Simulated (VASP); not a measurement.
# Nb2N (P-3m1) in VASP: settings compared

One crystal, Nb2N, is run at these levels: PBE, PBEsol, RPBE; tasks: single point, relaxation of cell and atoms.

Program: VASP 6.6.1. These are calculated values, not measurements. Logs are shortened: lines on timing, memory, paths and dates and some standing lists are left out, and cuts for length are marked.

### Step 1. The crystal as given

It takes space group P-3m1 (No. 164, trigonal). Conventional cell: a = 3.157 Å, b = 3.157 Å, c = 4.857 Å, α = 90.00°, β = 90.00°, γ = 120.00°. Nb (site symmetry 3m) is surrounded by 3 N at 2.18 Å. Around N (site symmetry -3m) lie 6 Nb at 2.18 Å.

The cell comes from a database or a generator and needn't be the stable form of this composition.

### Step 2. Single point, PBE

INCAR reads:

```
  PREC = Accurate
  ENCUT = 400
  EDIFF = 1E-6
  ISMEAR = 0
  SIGMA = 0.02
  LREAL = False
  LASPH = True
  NELM = 80
  ALGO = Normal
  ISIF = 2
  LWAVE = False
  LCHARG = False
  GGA = PE
  NBANDS = 22
```

KPOINTS reads:

```
regular mesh
0
Gamma
  5 5 3
```

POSCAR reads:

```
Nb2N
1.0
    3.1574200603      0.0000000000      0.0000000000
   -1.5787100301      2.7344059826      0.0000000000
    0.0000000000      0.0000000000      4.8566930000
Nb N
2 1
Direct
    0.3333333333      0.6666666667      0.7475800000
    0.6666666667      0.3333333333      0.2524200000
    0.0000000000      0.0000000000      0.5000000000
```

Potentials or basis: VASP PAW PBE potentials, release 64 (Nb_sv_GW, N_GW).

Command:

```console
$ cat potpaw_PBE.64/Nb_sv_GW/POTCAR potpaw_PBE.64/N_GW/POTCAR > POTCAR
$ mpirun -np 1 vasp_std > vasp.out
```

OUTCAR:

```text
PREC = Accurate
   ENCUT = 400
   EDIFF = 1E-6
   ISMEAR = 0
   LREAL = False
   LASPH = True
   NELM = 80
   ISIF = 2
   GGA = PE

 ion  position               nearest neighbor table
   1  0.333  0.667  0.748-   3 2.18   3 2.18   3 2.18
   2  0.667  0.333  0.252-   3 2.18   3 2.18   3 2.18
   3  0.000  0.000  0.500-   1 2.18   2 2.18   1 2.18   2 2.18   2 2.18   1 2.18

  LATTYP: Found a hexagonal cell.
 ALAT       =     3.1574200603
 C/A-ratio  =     1.5381839943

  Lattice vectors:

 A1 = (   3.1574200603,   0.0000000000,   0.0000000000)
 A2 = (  -1.5787100301,   2.7344059826,   0.0000000000)
 A3 = (   0.0000000000,   0.0000000000,   4.8566930000)

Analysis of symmetry for initial positions (statically):
=====================================================================
 Subroutine PRICEL returns:
 Original cell was already a primitive cell.

 Routine SETGRP: Setting up the symmetry group for a
 hexagonal supercell.

 Subroutine GETGRP returns: Found 12 space group operations
 (whereof 12 operations were pure point group operations)
 out of a pool of 24 trial point group operations.

The static configuration has the point symmetry D_3d.

Analysis of symmetry for dynamics (positions and initial velocities):
=====================================================================
 Subroutine PRICEL returns:
 Original cell was already a primitive cell.

 Routine SETGRP: Setting up the symmetry group for a
 hexagonal supercell.

 Subroutine GETGRP returns: Found 12 space group operations
 (whereof 12 operations were pure point group operations)
 out of a pool of 24 trial point group operations.

The dynamic configuration has the point symmetry D_3d.

 Subroutine INISYM returns: Found 12 space group operations
 (whereof 12 operations are pure point group operations),
 and found     1 'primitive' translations

----------------------------------------------------------------------------------------

                                     Primitive cell

  volume of cell :      41.9311

  direct lattice vectors                    reciprocal lattice vectors
     3.157420060  0.000000000  0.000000000     0.316714273  0.182855071  0.000000000
    -1.578710030  2.734405983  0.000000000     0.000000000  0.365710142  0.000000000
     0.000000000  0.000000000  4.856693000     0.000000000  0.000000000  0.205901423

  length of vectors
     3.157420060  3.157420060  4.856693000     0.365710142  0.365710142  0.205901423

  position of ions in fractional coordinates (direct lattice)
     0.333333333  0.666666667  0.747580000
     0.666666667  0.333333333  0.252420000
     0.000000000  0.000000000  0.500000000

  ion indices of the primitive-cell ions
   primitive index   ion index
                 1           1
                 2           2
                 3           3

----------------------------------------------------------------------------------------

 KPOINTS: regular mesh

Automatic generation of k-mesh.
 Grid dimensions read from file:
 generate k-points for:    5    5    3

 Generating k-lattice:

  Cartesian coordinates                     Fractional coordinates (reciprocal lattice)
     0.063342855  0.036571014  0.000000000     0.200000000  0.000000000  0.000000000
     0.000000000  0.073142028  0.000000000     0.000000000  0.200000000  0.000000000
     0.000000000  0.000000000  0.068633808     0.000000000  0.000000000  0.333333333

  Length of vectors
     0.073142028  0.073142028  0.068633808

  Shift w.r.t. Gamma in fractional coordinates (k-lattice)
     0.000000000  0.000000000  0.000000000

 Subroutine IBZKPT returns following result:
 ===========================================

 Found     12 irreducible k-points:

 Following reciprocal coordinates:
            Coordinates               Weight
  0.000000  0.000000  0.000000      1.000000
  0.200000  0.000000  0.000000      6.000000
  0.400000 -0.000000  0.000000      6.000000
  0.200000  0.200000  0.000000      6.000000
  0.400000  0.200000  0.000000      6.000000
  0.000000  0.000000  0.333333      2.000000
  0.200000  0.000000  0.333333      6.000000
  0.000000  0.200000  0.333333      6.000000
  0.400000 -0.000000  0.333333      6.000000
  0.000000  0.400000  0.333333      6.000000
  0.200000  0.200000  0.333333     12.000000
  0.400000  0.200000  0.333333     12.000000
   k-points           NKPTS =     12   k-points in BZ     NKDIM =     12   number of bands    NBANDS=     22
   number of dos      NEDOS =    301   number of ions     NIONS =      3
   total plane-waves  NPLWV =  18432
   dimension x,y,z NGX =    24 NGY =   24 NGZ =   32
   dimension x,y,z NGXF=    48 NGYF=   48 NGZF=   64
   ions per type =               2   1
   NGX,Y,Z   is equivalent  to a cutoff of  12.64, 12.64, 10.95 a.u.
   NGXF,Y,Z  is equivalent  to a cutoff of  25.27, 25.27, 21.91 a.u.
 SYSTEM =  unknown system
   PREC   = accura    normal or accurate (medium, high low for compatibility)
   ISTART =      0    job   : 0-new  1-cont  2-samecut
   ICHARG =      2    charge: 1-file 2-atom 10-const
   ISPIN  =      1    spin polarized calculation?
   LNONCOLLINEAR =      F non collinear calculations
   LSORBIT =      F    spin-orbit coupling
   LASPH  =      T    aspherical Exc in radial PAW
   ENCUT  =  400.0 eV  29.40 Ry    5.42 a.u.   5.15  5.15  7.92*2*pi/ulx,y,z
   NELM   =     80;   NELMIN=  2; NELMDL= -5     # of ELM steps
   EDIFF  = 0.1E-05   stopping-criterion for ELM
   LREAL  =      F    real-space projection
   EDIFFG = 0.1E-04   stopping-criterion for IOM
   NSW    =      0    number of steps for IOM
   IBRION =     -1    ionic relax: 0-MD 1-quasi-New 2-CG
   NFREE  =      0    steps in history (QN), initial steepest desc. (CG)
   ISIF   =      2    stress and relaxation
   ISYM   =      2    0-nonsym 1-usesym 2-fastsym
   POTIM  = 0.5000    time-step for ionic-motion
   TEBEG  =    0.0;   TEEND  =   0.0 temperature during run
   PSTRESS=    0.0 pullay stress
   NELECT =      31.0000    total number of electrons
   NUPDOWN=      -1.0000    fix difference up-down
   EMIN   =  10.00;   EMAX   =-10.00  energy-range for DOS
   EFERMI =   0.00;   METHOD = LEGACY
   ISMEAR =     0;   SIGMA  =   0.02  broadening in eV -4-tet -1-fermi 0-gaus
   EFERMI_NEDOS =   21; number of points for ismear=-14 and -15
   IALGO  =     38    algorithm
   IMIX   =      4    mixing-type and parameters
     AMIX     =   0.40;   BMIX     =  1.00
     AMIX_MAG =   1.60;   BMIX_MAG =  1.00
  volume/ion in A,a.u.               =      13.98        94.32
  Fermi-wavevector in a.u.,A,eV,Ry     =   1.480301  2.797363 29.814328  2.191291
  Thomas-Fermi vector in A             =   2.594352
   LORBIT       =      0    0 simple, 1 ext, 2 COOP (PROOUT), +10 PAW based schemes
   GGA     = PE    functional components
   LHFCALC =     F    Hartree Fock is set to
   AEXX    =    0.0000 exact exchange contribution
   IVDW    =     0    specifies the selected vdW correction
   LEPSILON=     F    determine dielectric tensor
   LRPA    =     F    only Hartree local field effects (RPA)
 non-spin polarized calculation
 Gauss-broadening in eV      SIGMA  =   0.02
  energy-cutoff  :      400.00
  volume of cell :       41.93
 maximum number of plane-waves:       767
 NGX is ok and might be reduce to    24
   NGX = 11   NGY = 11   NGZ = 15

 number of electron      31.0000000 magnetization

 Free energy of the ion-electron system (eV)
  ---------------------------------------------------
  ext. energy  EPLUGINS =         0.00000000
  ---------------------------------------------------
  free energy    TOTEN  =       -33.72220211 eV

  energy without entropy =      -33.72065760  energy(sigma->0) =      -33.72142986

 E-fermi :  11.3100     XC(G=0): -12.6102

 val. band max:       11.2966440806   @ k =   0.4000   0.2000   0.3333
 cond. band min:      11.3283997107   @ k =   0.2000   0.0000   0.3333
 fundamental gap:      0.0317556300
 Fermi energy:        11.3099656414

 k-point     1 :       0.0000    0.0000    0.0000
  band No.  band energies     occupation
      1     -44.2234      2.00000
      2     -44.0569      2.00000
      3     -20.8156      2.00000
      4     -20.0489      2.00000
      5     -20.0489      2.00000
      6     -19.9085      2.00000
[... 14 lines left out ...]
     21      12.4680      0.00000
     22      16.8773      0.00000

 k-point     2 :       0.2000    0.0000    0.0000
  band No.  band energies     occupation
      1     -44.1855      2.00000
      2     -44.0471      2.00000
      3     -20.6977      2.00000
      4     -20.2760      2.00000
      5     -20.1302      2.00000
      6     -20.1143      2.00000
[... 14 lines left out ...]
     21      14.6411      0.00000
     22      15.6943      0.00000

 k-point     3 :       0.4000   -0.0000    0.0000
  band No.  band energies     occupation
      1     -44.1136      2.00000
      2     -44.0405      2.00000
      3     -20.6782      2.00000
      4     -20.4654      2.00000
      5     -20.3564      2.00000
      6     -20.2443      2.00000
[... 14 lines left out ...]
     21      15.0590      0.00000
     22      15.4829      0.00000

 k-point     4 :       0.2000    0.2000    0.0000
  band No.  band energies     occupation
      1     -44.1294      2.00000
      2     -44.0400      2.00000
      3     -20.5736      2.00000
      4     -20.4203      2.00000
      5     -20.4167      2.00000
      6     -20.1700      2.00000
[... 14 lines left out ...]
     21      15.7594      0.00000
     22      16.1112      0.00000

 k-point     5 :       0.4000    0.2000    0.0000
  band No.  band energies     occupation
      1     -44.0816      2.00000
      2     -44.0479      2.00000
      3     -20.6871      2.00000
      4     -20.4303      2.00000
      5     -20.3569      2.00000
      6     -20.2491      2.00000
[... 117 lines left out ...]
 k-point    10 :       0.0000    0.4000    0.3333
  band No.  band energies     occupation
      1     -44.0962      2.00000
      2     -44.0583      2.00000
      3     -20.7837      2.00000
      4     -20.5733      2.00000
      5     -20.1782      2.00000
      6     -20.1298      2.00000
[... 14 lines left out ...]
     21      14.7639      0.00000
     22      17.1681      0.00000

 k-point    11 :       0.2000    0.2000    0.3333
  band No.  band energies     occupation
      1     -44.1081      2.00000
      2     -44.0615      2.00000
      3     -20.6495      2.00000
      4     -20.5155      2.00000
      5     -20.2417      2.00000
      6     -20.1512      2.00000
[... 14 lines left out ...]
     21      14.8332      0.00000
     22      16.0398      0.00000

 k-point    12 :       0.4000    0.2000    0.3333
  band No.  band energies     occupation
      1     -44.0736      2.00000
      2     -44.0562      2.00000
      3     -20.7114      2.00000
      4     -20.5944      2.00000
      5     -20.3970      2.00000
      6     -20.2241      2.00000
[... 14 lines left out ...]
     21      15.5077      0.00000
     22      16.1331      0.00000

------------------------ aborting loop because EDIFF is reached ----------------------------------------

  FORCE on cell =-STRESS in cart. coord.  units (eV):
  Direction    XX          YY          ZZ          XY          YZ          ZX
  --------------------------------------------------------------------------------------
  -------------------------------------------------------------------------------------
  Total       -1.8337742     -1.8337742     -1.2213784     -0.0000000     -0.0000000      0.0000000
  in kB      -70.0681154    -70.0681154    -46.6686022     -0.0000000     -0.0000000      0.0000000
  external PRESSURE =     -62.2682777 kB  Pullay stress =       0.0000000 kB

 VOLUME and BASIS-vectors are now :
 -----------------------------------------------------------------------------
  energy-cutoff  :      400.00
  volume of cell :       41.93
      direct lattice vectors                 reciprocal lattice vectors
     3.157420060  0.000000000  0.000000000     0.316714273  0.182855071  0.000000000
    -1.578710030  2.734405983  0.000000000     0.000000000  0.365710142  0.000000000
     0.000000000  0.000000000  4.856693000     0.000000000  0.000000000  0.205901423

 POSITION                                       TOTAL-FORCE (eV/Angst)
 -----------------------------------------------------------------------------------
     -0.00000      1.82294      3.63077         0.000000      0.000000     -0.564048
      1.57871      0.91147      1.22593        -0.000000     -0.000000      0.564048
      0.00000      0.00000      2.42835        -0.000000      0.000000      0.000000
 -----------------------------------------------------------------------------------
    total drift:                                0.000000     -0.000000      0.000000

  FREE ENERGIE OF THE ION-ELECTRON SYSTEM (eV)
  ---------------------------------------------------
  free  energy   TOTEN  =       -33.7222021110 eV

  energy  without entropy=      -33.7206576025  energy(sigma->0) =      -33.72142986
```

It took 34 s on 1 thread of Intel Xeon Platinum 8259CL at 2.50GHz (Skylake/Cascade Lake), shared host; peak memory 0.15 GiB.

The run converged, but a check on its numbers failed (symmetry, net force, bounds or a known fault of this set-up), so they aren't taken as properties of the crystal.

Caveat: the k mesh is coarse (spacing up to 0.46 Å⁻¹), so the values aren't converged; the cutoff lies under the usual one of these potentials, so the numbers hold a large basis-set error.

### Step 3. Relaxation of cell and atoms, PBEsol, target pressure 10 GPa, at which the enthalpy is minimised

INCAR reads:

```
SYSTEM = Nb2N
PREC     = Accurate       ! precision mode
ENCUT    = 600            ! plane-wave cutoff, eV
EDIFF    = 1E-6           ! SCF threshold, eV
ISMEAR   = -1             ! smearing method
SIGMA    = 0.05           ! smearing width, eV
LREAL    = .False.        ! projectors in reciprocal space
LASPH    = .True.         ! aspherical terms in the spheres
NELM     = 80             ! most SCF steps
ALGO     = Fast           ! electronic algorithm
ISIF     = 3              ! what is computed and relaxed
LWAVE    = .False.        ! write WAVECAR
LCHARG   = .False.        ! write CHGCAR
GGA      = PS             ! functional
IBRION   = 2              ! ionic algorithm
NSW      = 40             ! ionic steps
EDIFFG   = -0.02          ! ionic threshold
PSTRESS  = 100
```

KPOINTS reads:

```
regular mesh
0
Gamma
  10 10 6
  0 0 0
```

POSCAR is that of step 2.

Potentials or basis: VASP PAW PBE potentials, release 64 (Nb_sv, N).

Command:

```console
$ cat potpaw_PBE.64/Nb_sv/POTCAR potpaw_PBE.64/N/POTCAR > POTCAR
$ mpirun -np 1 vasp_std > vasp.out
```

Run time: 23 min. Hardware: 1 thread of AMD EPYC 7R43 (Zen 3), shared host; peak memory 0.18 GiB.

The run converged. Its results:

```yaml
Free_energy: -33.3278 eV
Relaxed_volume: 12.93 Å³/atom
Relaxed_cell: a = 3.074 Å, b = 3.074 Å, c = 4.741 Å, α = 90.00°, β = 90.00°, γ = 120.00°
Space_group_after_relaxing_to_0.05_Å: P-3m1 (No. 164)
Energy_change_on_relaxing_the_enthalpy_is_what_falls: -6.5 meV/atom
Ionic_steps: 9
Pressure_after_relaxing: 9.9 GPa
Largest_force_after_relaxing: 0.006 eV/Å
Band_gap_on_the_k_mesh: none (metal or under the smearing width)
```

Forces in eV/Å, atoms in the order of the input:
```
Nb   0.000  0.000 -0.006
Nb   0.000  0.000  0.006
N    0.000  0.000  0.000
```

The path:
| step | energy change (eV) | largest force (eV/Å) | pressure (GPa) | volume (Å³) |
| --- | --- | --- | --- | --- |
| 1 | 0.0000 | 0.5060 | -10.74 | 41.93 |
| 2 | 2.2742 | 3.9803 | 106.84 | 31.88 |
| 3 | -0.0371 | 0.1700 | 7.73 | 39.14 |
| 4 | -0.0263 | 0.2375 | 9.42 | 38.95 |
| 5 | -0.0227 | 0.2557 | 9.92 | 38.89 |
| 6 | -0.0178 | 0.0425 | 10.09 | 38.78 |
| 7 | -0.0189 | 0.0031 | 10.07 | 38.79 |
| 8 | -0.0188 | 0.0052 | 10.05 | 38.79 |
| 9 | -0.0196 | 0.0063 | 9.95 | 38.80 |

Final structure:
```
CELL_PARAMETERS angstrom
3.07415 0.00000 0.00000
-1.53708 2.66229 0.00000
0.00000 0.00000 4.74118
ATOMIC_POSITIONS crystal
Nb 0.33333 0.66667 0.74844
Nb 0.66667 0.33333 0.25156
N 0.00000 0.00000 0.50000
```

Levels at points of the mesh, in eV from the Fermi level:
| k point | band 11 | band 12 | band 13 | band 14 | band 15 | band 16 | band 17 | band 18 | band 19 |
| --- | --- | --- | --- | --- | --- | --- | --- | --- | --- |
| (0.00, 0.00, 0.00) | -6.11 | -6.11 | -3.22 | -0.49 | -0.34 | -0.34 | 0.10 | 0.10 | 0.69 |
| (0.50, 0.00, 0.00) | -6.23 | -6.04 | -4.32 | -2.06 | -0.81 | 1.82 | 2.12 | 3.49 | 3.50 |
| (0.00, 0.00, 0.50) | -6.28 | -6.28 | -2.16 | -1.75 | -1.20 | -1.20 | 1.98 | 1.98 | 2.06 |
| (0.50, 0.00, 0.50) | -6.27 | -5.93 | -3.12 | -1.51 | -1.24 | 0.30 | 0.77 | 2.77 | 3.17 |

Caveat: the cell is relaxed towards a set pressure, so the enthalpy falls and the energy may rise; the PAW data sets were made with another functional, which shifts forces and pressure a little.

### Step 4. Relaxation of cell and atoms, RPBE

INCAR reads:

```
SYSTEM = Nb2N
  ALGO = Normal
  EDIFF = 1E-6
  EDIFFG = -0.01
  ENCUT = 600
  GGA = RP
  IBRION = 2
  ISIF = 3
  ISMEAR = -1
  LASPH = .True.
  LCHARG = .False.
  LREAL = .False.
  LWAVE = .False.
  NELM = 80
  NSW = 40
  PREC = Accurate
  SIGMA = 0.05
```

KPOINTS reads:

```
k-points
0
Gamma
  10 10 6
  0 0 0
```

POSCAR is that of step 3.

Command:

```console
$ cat potpaw_PBE.64/Nb_sv/POTCAR potpaw_PBE.64/N/POTCAR > POTCAR
$ mpirun -np 1 vasp_std > vasp.out
```

Run time: 5.7 min. Hardware: 1 thread of Intel Xeon Platinum 8488C (Sapphire Rapids), shared host; peak memory 0.22 GiB.

Results (log left out):

| Quantity | Value |
| --- | --- |
| Free energy | -29.7274 eV |
| Relaxed volume | 13.96 Å³/atom |
| Relaxed cell | a = 3.154 Å, b = 3.154 Å, c = 4.863 Å, α = 90.00°, β = 90.00°, γ = 120.00° |
| Space group after relaxing (to 0.05 Å) | P-3m1 (No. 164) |
| Energy gained by relaxing | 0.3 meV/atom |
| Ionic steps | 5 |
| Pressure after relaxing | 0.0 GPa |
| Band gap on the k mesh | none (metal or under the smearing width) |

Step by step:
| step | energy change (eV) | largest force (eV/Å) | pressure (GPa) | volume (Å³) |
| --- | --- | --- | --- | --- |
| 1 | 0.0000 | 0.1418 | -0.51 | 41.93 |
| 2 | 0.0003 | 0.0850 | 1.48 | 41.66 |
| 3 | -0.0007 | 0.0379 | 0.40 | 41.81 |
| 4 | -0.0009 | 0.0173 | -0.20 | 41.94 |
| 5 | -0.0009 | 0.0014 | -0.01 | 41.89 |

Final structure:
```
CELL_PARAMETERS angstrom
3.15380 0.00000 0.00000
-1.57690 2.73127 0.00000
0.00000 0.00000 4.86341
ATOMIC_POSITIONS crystal
Nb 0.33333 0.66667 0.74652
Nb 0.66667 0.33333 0.25348
N 0.00000 0.00000 0.50000
```

Levels at points of the mesh, in eV from the Fermi level:
```
           k point  band 12  band 13  band 14  band 15  band 16  band 17  band 18  band 19
(0.00, 0.00, 0.00)    -5.75    -3.31    -0.40    -0.32    -0.32     0.11     0.11     0.69
(0.50, 0.00, 0.00)    -5.72    -3.90    -1.99    -0.88     1.61     1.94     3.07     3.07
(0.00, 0.00, 0.50)    -5.90    -1.91    -1.81    -1.07    -1.07     1.74     1.74     1.88
(0.50, 0.00, 0.50)    -5.64    -2.84    -1.52    -1.29     0.36     0.75     2.41     2.78
```

Caveat: the PAW data sets were made with another functional, which shifts forces and pressure a little.

Checking the settings:

A setting needs another look in one of the VASP runs behind these results (Nb2N, PBE, 5×5×3 mesh, Nb_sv_GW N_GW). ENCUT = 400 eV lies below the default cutoff (ENMAX) of the N_GW potential. An incomplete basis shows most in the stress, where it acts as a false pressure (Pulay stress), and so also in a relaxed cell. The usual choice for stresses is about 1.3 times the largest ENMAX.

So the calculation was run again with this line in the INCAR, and nothing else changed:

```
ENCUT = 550
```

|  | first run | second run |
| --- | --- | --- |
| pressure (GPa) | -6.23 | -4.25 |
| largest force on an atom (eV/Å) | 0.564 | 0.593 |

With the change the pressure rises by 1.98 GPa. As far as this setting goes, the second run's values are the better ones. The other settings and the input cell are as before, and weren't tested.

Both runs used VASP 6.6.1, the later one in a build with local bug fixes that don't change this comparison. The second took 15 s on one core of an Intel Xeon Platinum 8375C, on a shared host.
